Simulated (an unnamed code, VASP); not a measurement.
# TePtS: VASP beside the unnamed code, part 2 of 3

Aim: how closely do two programs agree when they are given the same cell, functional and k mesh? The cell is taken from a series of runs on this material, whose earlier steps may have relaxed, scaled, displaced or heated it; both programs get it as it stands.

VASP 6.6.1 and the unnamed code.

So far: Set-up; VASP: zone-centre phonons, PBE, pair 1.

### 3. The unnamed code: zone-centre phonons, PBE, pair 1

Level of this step: the unnamed code beside VASP: Kohn-Sham DFT, plane waves, PBE (unnamed code).

The unnamed code runs on its PAW soft_1 files.

The same cell, functional and mesh now go to the unnamed code, which takes its cutoff from its data sets.

Input file input.yaml:

```yaml
crystal:
  lattice:
    - [3.8869122637, 0.0, 0.0]
    - [-1.9434561319, 3.3661647626, 0.0]
    - [0.0, 0.0, 30.0]
  atoms:
    - { symbol: Pt, position: [0.0, 0.0, 0.3347555245] }
    - { symbol: S, position: [0.3333333333, 0.6666666667, 0.3732444523] }
    - { symbol: Te, position: [0.6666666667, 0.3333333333, 0.2886666897] }
  periodic: [true, true, false]
kpoints:
  mp_grid: { grid: [9, 9, 1] }
hamiltonian:
  xc: pbe
  pseudopotentials: { kind: paw, paw: { folder: soft_1 } }
scf:
  occupations: { method: fixed }
output:
  eigenvalues: true
phonons:
  method: dfpt
```

Command:

```bash
dft run input.yaml --threads 4 --pin off --max-ram 16384MiB --backend cpu --events-out ev --progress --plain --runs-dir out
```

Numbers of over 12 decimals in the logs are rounded to 6 here.

The program printed:

```text
Engine: dft, aarch64-unknown-linux-gnu
Pseudopotentials: kind: paw
Pseudopotential: Pt, paw, valence charge 18, recommended cutoff 420 eV (normal), soft_1/Pt.paw
Pseudopotential: S, paw, valence charge 6, recommended cutoff 420 eV (normal), soft_1/S.paw
Pseudopotential: Te, paw, valence charge 16, recommended cutoff 420 eV (normal), soft_1/Te.paw
Functional definition: PBE
  parameter kappa = 0.804
  parameter beta = 0.066725
  exchange = pbe_x(kappa = kappa, mu = beta*pi^2/3)
  correlation = pbe_c(beta = beta)
Crystal: 3 atoms, lattice volume = 392.520 Å³
Basis set: ecut = 420 eV, 7793 PW (Γ), exchange–correlation on 54×54×432 points (8 copies of the dense FFT grid, shifted against one another)
Bands: 24, of which v1, the nominal top of the filled ones, is band 20 counted from 1 (19 counted from 0)
Symmetry: 6 space group operations
k-points: 25 of 81 (irreducible under 2 space group operations, time reversal used)
Non-local potential: Pt, projectors of the file, l = 0: 3, l = 1: 2, l = 2: 2, l = 3: 1
Non-local potential: S, projectors of the file, l = 0: 2, l = 1: 2, l = 2: 1
Non-local potential: Te, projectors of the file, l = 0: 2, l = 1: 2, l = 2: 2, l = 3: 1
PAW form: soft (Blöchl's): semilocal exchange-correlation on the pseudo side does not see the compensation charge
PAW one-centre angular grid: Pt, 590 points (default); XC on 64 Gauss nodes
PAW one-centre angular grid: S, 110 points (default); XC on 64 Gauss nodes
PAW one-centre angular grid: Te, 590 points (default); XC on 64 Gauss nodes
Initial density: superposition of atomic densities (neutral atoms: chi_scale 0, normalization atom)
Initial wavefunctions: pseudopotential atomic-orbital guess
Functional: x = pbe(κ = 0.804, μ = 0.219515), c = pbe(β = 0.066725)
SCF iter   1: F=—  HF=-20408.631261 eV  |F-HF|=—  |Δ(HF+E_count)|=         —  Δρ=3.14e-2  dr2=5.87e0  ethr=3.10e-3  ⟨swp⟩=7.7  Hψ=3216  notcnv=0  defer=50
preconditioner: auto → none  [insulator: Δε(μ)=1.571 eV  Ē_g=8.237 eV  n_scr=16 (ndim 8)  ℏωp=8.8 eV  f_vac=0.782  ε∞_Penn≈2.1]
SCF iter   2: F=—  HF=-20412.426819 eV  |F-HF|=—  |Δ(HF+E_count)|=    3.80e0  Δρ=4.87e-2  dr2=5.58e1  ethr=3.10e-3  ⟨swp⟩=6.0  Hψ=2055  notcnv=0  defer=49  recentre
SCF iter   3: F=—  HF=-20408.176592 eV  |F-HF|=—  |Δ(HF+E_count)|=    4.25e0  Δρ=1.64e-2  dr2=5.00e0  ethr=3.10e-3  ⟨swp⟩=6.0  Hψ=2062  notcnv=0  defer=50
SCF iter   4: F=—  HF=-20407.669868 eV  |F-HF|=—  |Δ(HF+E_count)|=   5.07e-1  Δρ=1.09e-2  dr2=4.02e-1  ethr=3.10e-3  ⟨swp⟩=4.0  Hψ=1173  notcnv=0  defer=50
SCF iter   5: F=—  HF=-20407.694718 eV  |F-HF|=—  |Δ(HF+E_count)|=   2.49e-2  Δρ=5.50e-3  dr2=8.25e-1  ethr=1.01e-3  ⟨swp⟩=4.1  Hψ=1260  notcnv=0  defer=50
SCF iter   6: F=—  HF=-20407.631194 eV  |F-HF|=—  |Δ(HF+E_count)|=   6.35e-2  Δρ=2.14e-3  dr2=1.17e-1  ethr=1.01e-3  ⟨swp⟩=2.6  Hψ=829  notcnv=0  defer=50
SCF iter   7: F=—  HF=-20407.627155 eV  |F-HF|=—  |Δ(HF+E_count)|=   4.04e-3  Δρ=1.06e-3  dr2=3.18e-2  ethr=2.93e-4  ⟨swp⟩=2.1  Hψ=796  notcnv=0  defer=50
SCF iter   8: F=—  HF=-20407.625237 eV  |F-HF|=—  |Δ(HF+E_count)|=   1.92e-3  Δρ=4.40e-4  dr2=3.76e-3  ethr=7.95e-5  ⟨swp⟩=2.9  Hψ=851  notcnv=0  defer=50
SCF iter   9: F=—  HF=-20407.625136 eV  |F-HF|=—  |Δ(HF+E_count)|=   1.01e-4  Δρ=9.40e-5  dr2=3.90e-5  ethr=9.41e-6  ⟨swp⟩=3.6  Hψ=1208  notcnv=0  defer=50
SCF iter  10: F=—  HF=-20407.625132 eV  |F-HF|=—  |Δ(HF+E_count)|=   4.43e-6  Δρ=4.77e-5  dr2=2.57e-5  ethr=9.75e-8  ⟨swp⟩=3.4  Hψ=1408  notcnv=0  defer=50
SCF iter  11: F=—  HF=-20407.625129 eV  |F-HF|=—  |Δ(HF+E_count)|=   3.30e-6  Δρ=2.30e-5  dr2=4.48e-6  ethr=6.42e-8  ⟨swp⟩=2.7  Hψ=879  notcnv=0  defer=50
SCF iter  12: F=—  HF=-20407.625123 eV  |F-HF|=—  |Δ(HF+E_count)|=   6.13e-6  Δρ=1.67e-5  dr2=6.81e-6  ethr=1.12e-8  ⟨swp⟩=3.6  Hψ=1255  notcnv=0  defer=50
SCF iter  13: F=—  HF=-20407.625121 eV  |F-HF|=—  |Δ(HF+E_count)|=   1.52e-6  Δρ=6.99e-6  dr2=6.99e-7  ethr=1.12e-8  ⟨swp⟩=3.0  Hψ=1010  notcnv=0  defer=50
SCF iter  14: F=—  HF=-20407.625239 eV  |F-HF|=—  |Δ(HF+E_count)|=   1.18e-4  Δρ=1.79e-6  dr2=2.57e-8  ethr=1.75e-9  ⟨swp⟩=2.8  Hψ=975  notcnv=0  defer=50
SCF iter  15: F=—  HF=-20407.625239 eV  |F-HF|=—  |Δ(HF+E_count)|=   3.16e-9  Δρ=5.67e-7  dr2=1.75e-9  ethr=6.42e-11  ⟨swp⟩=3.4  Hψ=1332  notcnv=0  defer=50
SCF iter  16: F=-20407.625239 eV  HF=-20407.625239 eV  |F-HF|=4.73e-11  |Δ(HF+E_count)|=  4.44e-10  Δρ=1.28e-7  dr2=3.39e-11  ethr=1.00e-12  ⟨swp⟩=23.2  Hψ=7514  notcnv=0
SCF 1 converged in 16 iterations: F = -20407.625239 eV  dr2 = 3.39e-11
  greatest PAW one-centre occupation: 1.000 electrons in one spin orbital (limit 2), on the Pt atom at site 0 (counted from 0), in its partial waves of l = 0
DFPT response loops at Γ: preconditioner auto → none (the input reference at scf.mixing.eps_inf says where Resta's filter doesn't serve); β = 0.50; Broyden in place of MSR1
SCF converged after 16 iterations
Free energy (F): -20407.625239 eV
Harris-Foulkes:  -20407.625239 eV  (|F-HF|=4.73e-11)
Internal energy: -20407.625239 eV  (E = F + TS)
E sigma→0 (E₀):  -20407.625239 eV
Fermi energy:    -5.521261 eV
--- Per-component energies (eV) ---
  E_band       = -1204.779237
  E_kinetic    = 870.792410
  E_local      = -73643.140649  (includes V_loc(G=0)·N_el)
  E_nonlocal   = 303.155785
  E_hartree    = 36220.542242
  E_xc         = -442.053693
  E_vxc        = -453.773158  (∫ρ·V_xc dr)
  E_paw        = -14763.286241  (= ΣΔE_a)
  E_vpaw       = -722.899664  (= ΣTr[D̂ρ^β])
  E_aug_tail   = 0.001193  (compensation charges beyond the density's cutoff)
  E_ewald      = 31046.363714
  E_smearing   = -0.000000  (= −TS)
  E_closure    = -0.000000  (closes the sum)
  Σ components = -20407.625239   (vs F -20407.625239, Δ=0.00e0)
--- Band table (eV; the first three rows and the last of 25) ---
  k-point 0: bands = [... 16 lower, -7.0434, -5.9527, -5.7715, -5.7715, -2.8596, -2.8596, -1.6734, -0.6254]
  k-point 1: bands = [... 16 lower, -7.3009, -6.1095, -5.8212, -5.6529, -3.5974, -3.0436, -1.3639, -0.3529]
  k-point 2: bands = [... 16 lower, -7.7844, -6.3640, -6.1222, -5.5657, -4.4741, -3.2541, -0.7380, -0.5105]
  k-point 24: bands = [... 16 lower, -8.0719, -7.2281, -7.0896, -5.9093, -4.3390, -3.7188, -0.3748, 0.4812]
--- Phonons (Γ-DFPT): 6 representative perturbations + reference, on 25 of 81 k-points (Σ response iterations 27) ---
  k mesh reduced under 2 symmetry operations, with k and −k counted as one. Each operation leaves every solved perturbation unchanged. A smaller set is not used because it would not reduce the number of displacements times k-points to solve
  ASR residual: 2.628e-4 → 0.000e0 eV/Å²; symmetrization residual: 5.683e-5 eV/Å²
  ASR residual per site (eV/Å²): 1.52e-4 7.93e-5 2.63e-4
  Γ frequencies (cm⁻¹): 0.00 0.00 0.00 165.31 165.31 176.82 225.96 225.96 276.09
  non-analytic LO–TO correction: not included (Born effective charges unavailable; polar crystals: no LO–TO splitting at Γ)
```

The job ended after 59 s (4 threads of Arm Neoverse V1, shared host; peak memory 1.3 GiB).

### 4. Comparison

Known differences besides the potentials themselves: fixed occupations in the unnamed code, narrow Gaussian smearing in VASP; the unnamed code cuts the interaction across the vacuum, VASP repeats the sheet with a dipole correction (LDIPOL); the data sets hold 40 valence electrons in the unnamed code (on its PAW soft_1 files) and 22 in VASP; the cutoff is 420 eV in the unnamed code and 500 eV in VASP. Total energies have different zeros and are not compared.

Compared:

```
                  quantity  unnamed  VASP  difference
optical mode 1 to 2 (cm⁻¹)   165.3  164.8     +0.30 %
     optical mode 3 (cm⁻¹)   176.8  176.3     +0.29 %
optical mode 4 to 5 (cm⁻¹)   226.0  225.0     +0.43 %
     optical mode 6 (cm⁻¹)   276.1  277.1     -0.35 %
```

Modes are paired by rising frequency, not by their patterns, so a pair may set unlike modes beside each other; they are those without the splitting of longitudinal modes. Where the cell holds vacuum, a pressure given here is an average over it and none of the material.

### 5. VASP: zone-centre phonons, PBE, pair 2

Second derivatives magnify differences that forces hide, and they need a tight electronic threshold.

Input file INCAR:

```
SYSTEM = TePtS
PREC = Accurate
ENCUT = 500
EDIFF = 1E-08
NELM = 120
ISMEAR = 0
SIGMA = 0.01
LREAL = .FALSE.
ALGO = Normal
GGA = PE
NBANDS = 17
LASPH = .TRUE.
LORBIT = 11
LWAVE = .FALSE.
LCHARG = .FALSE.
ISIF = 2
LDIPOL = .TRUE.
IDIPOL = 3
DIPOL = 0.5 0.5 0.332
LVHAR = .TRUE.
IBRION = 8
GGA_COMPAT = .FALSE.
EFERMI = MIDGAP
NELMDL = -8
KPAR = 2
```

Input file POSCAR:

```
TePtS
1.0
    3.9631262297      0.0000000000      0.0000000000
   -1.9815631149      3.3001615320      0.0000000000
    0.0000000000      0.0000000000     30.0000000000
Pt S Te
1 1 1
Direct
    0.0012783923      0.0025567847      0.3347409137
    0.3360297014      0.6720594030      0.3732743545
    0.6626919060      0.3253838121      0.2886513986
```

Input file KPOINTS:

```
Automatic mesh
0
Gamma
9 9 1
0 0 0
```

Potentials, in the order of the species: Pt, S and Te (PBE family, release 64).

Command:

```bash
mpirun -np 2 vasp_std
```

The program printed:

```text
[... set-up lines as in an earlier step ...]
 entering main loop
       N       E                     dE             d eps       ncg     rms          rms(c)
DAV:   1     0.165546977323E+03    0.16555E+03   -0.63307E+03   850   0.855E+02
DAV:   2     0.457770176288E+01   -0.16097E+03   -0.15388E+03  1492   0.151E+02
DAV:   3    -0.148504445576E+02   -0.19428E+02   -0.19301E+02  1060   0.666E+01
DAV:   4    -0.151999188733E+02   -0.34947E+00   -0.34896E+00  1204   0.110E+01
[...]
DAV:  30    -0.141582403797E+02   -0.21008E-07    0.16581E-10   810   0.341E-05    0.126E-05
DAV:  31    -0.141582403912E+02   -0.11492E-07    0.23773E-10   816   0.297E-05    0.605E-06
DAV:  32    -0.141582403950E+02   -0.37742E-08    0.30720E-10   815   0.127E-05
   1 F= -.14158240E+02 E0= -.14158240E+02  d E =0.000000E+00
 Linear response reoptimize wavefunctions to high precision
DAV:   1    -0.141582403972E+02   -0.21730E-08    0.32124E-10   865   0.872E-06
DAV:   2    -0.141582403971E+02    0.40927E-10    0.32432E-10   937   0.219E-06
 Linear response DOF=           9
 Linear response progress:
[...]
RMM:   9    -0.404249200832E-01    0.13829E-06    0.85208E-10  1531   0.277E-04    0.123E-04
RMM:  10    -0.404248836344E-01    0.36449E-07    0.21285E-08  1554   0.878E-05    0.706E-05
RMM:  11    -0.404248749294E-01    0.87049E-08    0.11235E-08  1528   0.726E-05    0.118E-05
 first order change of Fermi-energy  -0.12889E+00
 force on displaced ion       3 direction 2 :   0.000  -8.269  -0.200
 Linear response progress:
  Degree of freedom:   9/  9
       N       E                     dE             d eps       ncg     rms          rms(c)
RMM:   1    -0.770381369461E-01   -0.77038E-01    0.21198E-02  2330   0.114E+00
RMM:   2    -0.731765946377E-01    0.38615E-02   -0.27929E-03  1512   0.315E-01    0.226E-01
RMM:   3    -0.711882136176E-01    0.19884E-02   -0.12234E-02  1585   0.404E-01    0.211E-01
RMM:   4    -0.694338918515E-01    0.17543E-02   -0.13802E-03  1496   0.166E-01    0.849E-02
[...]
RMM:  24    -0.696723200538E-01   -0.33994E-07   -0.32967E-09  1419   0.599E-06    0.463E-07
RMM:  25    -0.696723361463E-01   -0.16092E-07   -0.63864E-09  1329   0.543E-06    0.454E-07
RMM:  26    -0.696723409119E-01   -0.47656E-08   -0.29295E-09  1317   0.525E-06    0.164E-07
 first order change of Fermi-energy   0.22820E+00
 force on displaced ion       3 direction 3 :   0.000  -0.206  -9.530
 Linear response finished
```

OUTCAR, selected parts (step 5):

```text
  Total       -2.1291979     -0.6417694     -0.0894618      0.0000000     -0.0045544      0.0000000
  in kB       -8.6942526     -2.6205667     -0.3653035      0.0000000     -0.0185971      0.0000000
  external PRESSURE =      -3.8933743 kB  Pullay stress =       0.0000000 kB

 POSITION                                       TOTAL-FORCE (eV/Angst)
 -----------------------------------------------------------------------------------
     -0.00000      0.00844     10.04223        -0.000000      0.000688     -0.000328
     -0.00000      2.21790     11.19823         0.000000     -0.002235     -0.027528
      1.98156      1.07382      8.65954        -0.000000      0.001547      0.027856
 -----------------------------------------------------------------------------------
    total drift:                                0.000001      0.000067     -0.000205

[... 2 further parts left out ...]
```

### 6. The unnamed code: zone-centre phonons, PBE, pair 2

The same cell, functional and mesh now go to the unnamed code, which takes its cutoff from its data sets.

The cell is taken from a series of runs on this material, whose earlier steps may have relaxed, scaled, displaced or heated it; both programs get it as it stands.

input.yaml, the sections that differ from step 3:

```yaml
crystal:
  lattice:
    - [3.9631262297, 0.0, 0.0]
    - [-1.9815631149, 3.300161532, 0.0]
    - [0.0, 0.0, 30.0]
  atoms:
    - { symbol: Pt, position: [0.0012783923, 0.0025567847, 0.3347409137] }
    - { symbol: S, position: [0.3360297015, 0.672059403, 0.3732743545] }
    - { symbol: Te, position: [0.662691906, 0.3253838121, 0.2886513986] }
  periodic: [true, true, false]
# kpoints, hamiltonian, scf, output, phonons: as in step 3
```

Command:

```bash
dft run input.yaml --threads 4 --pin off --max-ram 16384MiB --backend cpu --events-out ev --progress --plain --runs-dir out
```

The program printed:

```text
zone centre: on kpoints.mp_grid the ground state, and the responses unless they are solved on pairs of k-points, stand on 25 of the mesh's 81 k-points, reduced under 2 symmetry operations, with k and −k counted as one. Each operation leaves every solved displacement unchanged or reverses it
[...]
Crystal: 3 atoms, lattice volume = 392.369 Å³
[...]
k-point 2: bands = [... 16 lower, -7.7283, -6.3314, -6.2157, -5.4905, -4.4616, -3.3202, -0.7094, -0.5981]
  k-point 24: bands = [... 16 lower, -8.1545, -7.1820, -7.0266, -5.9628, -4.3132, -3.8040, -0.2366, 0.4798]
[...]
ASR residual: 1.701e-4 → 0.000e0 eV/Å²; symmetrization residual: 2.088e-5 eV/Å²
  ASR residual per site (eV/Å²): 1.45e-4 8.16e-5 1.70e-4
  Γ frequencies (cm⁻¹): 0.00 0.00 0.00 163.75 165.84 176.71 214.77 235.89 276.36
[...]
[key lines of the parts left out:]
SCF converged after 15 iterations
Free energy (F): -20407.611079 eV
Fermi energy:    -5.483212 eV
```

Elapsed: 88 s, on 4 threads of Arm Neoverse V1, shared host; peak memory 1.3 GiB.

### 7. Comparison

What differs besides the data sets and the points named for the pairs above, as far as they apply: the data sets hold 40 valence electrons in the unnamed code (on its PAW soft_1 files) and 22 in VASP. Total energies have different zeros and are not compared.

Both answers:

```csv
quantity,unnamed code,VASP,difference
optical mode 1 (cm⁻¹),163.8,163.3,+0.29 %
optical mode 2 (cm⁻¹),165.8,165.4,+0.29 %
optical mode 3 (cm⁻¹),176.7,176.2,+0.30 %
optical mode 4 (cm⁻¹),214.8,213.6,+0.54 %
optical mode 5 (cm⁻¹),235.9,234.8,+0.47 %
optical mode 6 (cm⁻¹),276.4,277.3,-0.35 %
```

Modes are paired by rising frequency, not by their patterns, so a pair may set unlike modes beside each other; they are those without the splitting of longitudinal modes. Where the cell holds vacuum, a pressure given here is an average over it and none of the material.

### A check: the dipole correction in a response run

The input of VASP's phonon run in step 5 combines linear response (IBRION = 8) with the dipole correction (LDIPOL). VASP doesn't warn of that, but in this version the combination can spoil the modes that move atoms along the normal.

The rerun leaves the dipole correction out. Changes to INCAR:

```diff
-LDIPOL = .TRUE.
-IDIPOL = 3
-DIPOL = 0.5 0.5 0.332
-LVHAR = .TRUE.
```

VASP rounds the bands to 24 for these ranks. The runs side by side:

| run | LDIPOL |
| --- | --- |
| first run | on |
| rerun | off |
| finite displacements | on |

The modes in cm⁻¹, with imaginary ones negative and each column sorted, so that a row need not be the same vibration throughout:

| no. | first run | rerun | finite displacements | unnamed code, unchanged |
| --- | --- | --- | --- | --- |
| 1 | -3.6 | 0.0 | 0.0 | 0.0 |
| 2 | 0.0 | 0.0 | 0.0 | 0.0 |
| 3 | 0.0 | 0.0 | 0.0 | 0.0 |
| 4 | 163.3 | 163.3 | 163.3 | 163.8 |
| 5 | 165.4 | 165.4 | 165.4 | 165.8 |
| 6 | 176.2 | 176.8 | 176.7 | 176.7 |
| 7 | 213.6 | 213.6 | 213.7 | 214.8 |
| 8 | 234.8 | 234.9 | 234.8 | 235.9 |
| 9 | 277.3 | 276.0 | 276.2 | 276.4 |

Finite displacements (IBRION = 6) are an independent check, and do work with the dipole correction. Row by row, the rerun and that check differ by at most 0.2 cm⁻¹. The first run was on 2 MPI ranks of Intel Xeon Platinum 8488C (Sapphire Rapids), shared host. The new runs used another build of VASP 6.6.1, on 16 MPI ranks of AMD EPYC (Zen 4) in a virtual machine, shared host.

Other runs of this study shared this setting, and were rerun too (modes are numbered from the lowest):

| run | quantity | first | rerun |
| --- | --- | --- | --- |
| PBE phonon run, first cell vector 3.887 Å | mode 1 (cm⁻¹) | -3.5 | -0.1 |
|  | mode 9 (cm⁻¹) | 277.1 | 275.8 |

Row by row, the first run and the rerun differ by at most 3.6 cm⁻¹. Row by row, the rerun and the unnamed code differ by at most 1.2 cm⁻¹. The other numbers above are still those of the first settings.

(Continued in part 3 of 3.)

[Lines on the potential files, build, host, timing and source positions are cut from VASP's logs without a mark.]

[Logs are printed without paths, hosts, clocks, repeated set-up lines and the standing remarks that a program may print on its own settings, such as how far it seeks lower states.]

[Hosts, paths, dates, database ids (printed as entryN), source tags and the programs' standing remarks are cut or masked in the printed files.]

[VASP runs that did not converge can be left out without a line of their own.]
